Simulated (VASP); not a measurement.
Pt:

```xyz
1
Lattice="0.0000 1.9609 1.9609 1.9609 0.0000 1.9609 1.9609 1.9609 0.0000" Properties=species:S:1:pos:R:3 pbc="T T T"
Pt    0.0000    0.0000    0.0000
```

* Program: VASP 6.6.1
* Task: relaxation of cell and atoms
* Functional: PBE
* Potentials or basis: VASP PAW PBE potentials, recommended
* Cutoff: 200 eV
* k mesh: 18 × 18 × 18
* Occupations: gaussian, width 0.1 eV
* Spin: no spin polarisation

At the start: pressure -19.3 GPa; volume 15.08 Å³/atom.

Task: Where does the relaxation end?

Result: After 7 steps the energy has fallen by 36.1 meV/atom and the volume is 14.49 Å³/atom (-3.9 %); space group Fm-3m (No. 225).

Step by step:
```
step  energy change (eV)  largest force (eV/Å)  pressure (GPa)  volume (Å³)
   1              0.0000                0.0000          -19.29        15.08
   2              1.3498                0.0000          174.64        11.45
   3             -0.0359                0.0000           -1.79        14.54
   4             -0.0361                0.0000           -0.30        14.50
   5             -0.0361                0.0000            0.11        14.49
   6             -0.0361                0.0000           -0.48        14.51
   7             -0.0361                0.0000            0.01        14.49
```

Final structure:
```
Pt
1.0
     0.00000    1.93512    1.93512
     1.93512    0.00000    1.93512
     1.93512    1.93512    0.00000
Pt
1
Direct
  0.00000 0.00000 0.00000
```

Cost: the PBE cell relaxation behind this took 15 s on one MPI rank of Intel Xeon 6975P-C (Granite Rapids). The command was `mpirun -np 1 vasp_std > vasp.out`. The host was shared with other jobs, which can slow a run.

A closer look at the VASP input:

A setting needs another look in the VASP run above. ENCUT = 200 eV lies below the default cutoff (ENMAX) of the Pt potential. An incomplete basis shows most in the stress, where it acts as a false pressure (Pulay stress), and so also in a relaxed cell. The usual choice for stresses is about 1.3 times the largest ENMAX.

So the calculation was run again with this line in the INCAR, and nothing else changed:

```
ENCUT = 300
```

|  | first run | second run |
| --- | --- | --- |
| relaxed volume per atom (Å³) | 14.49 | 15.58 |
| relaxed length of the first cell vector (Å) | 2.737 | 2.803 |

With the change the relaxed volume per atom grows by 1.09 Å³ (7.5 %). As far as this setting goes, the second run's values are the better ones. The other settings and the input cell are as before, and weren't tested.

Both runs used VASP 6.6.1, the later one in a build with local bug fixes that don't change this comparison. The second took 41 s on one core of an Intel Xeon 6975P-C, on a shared host.
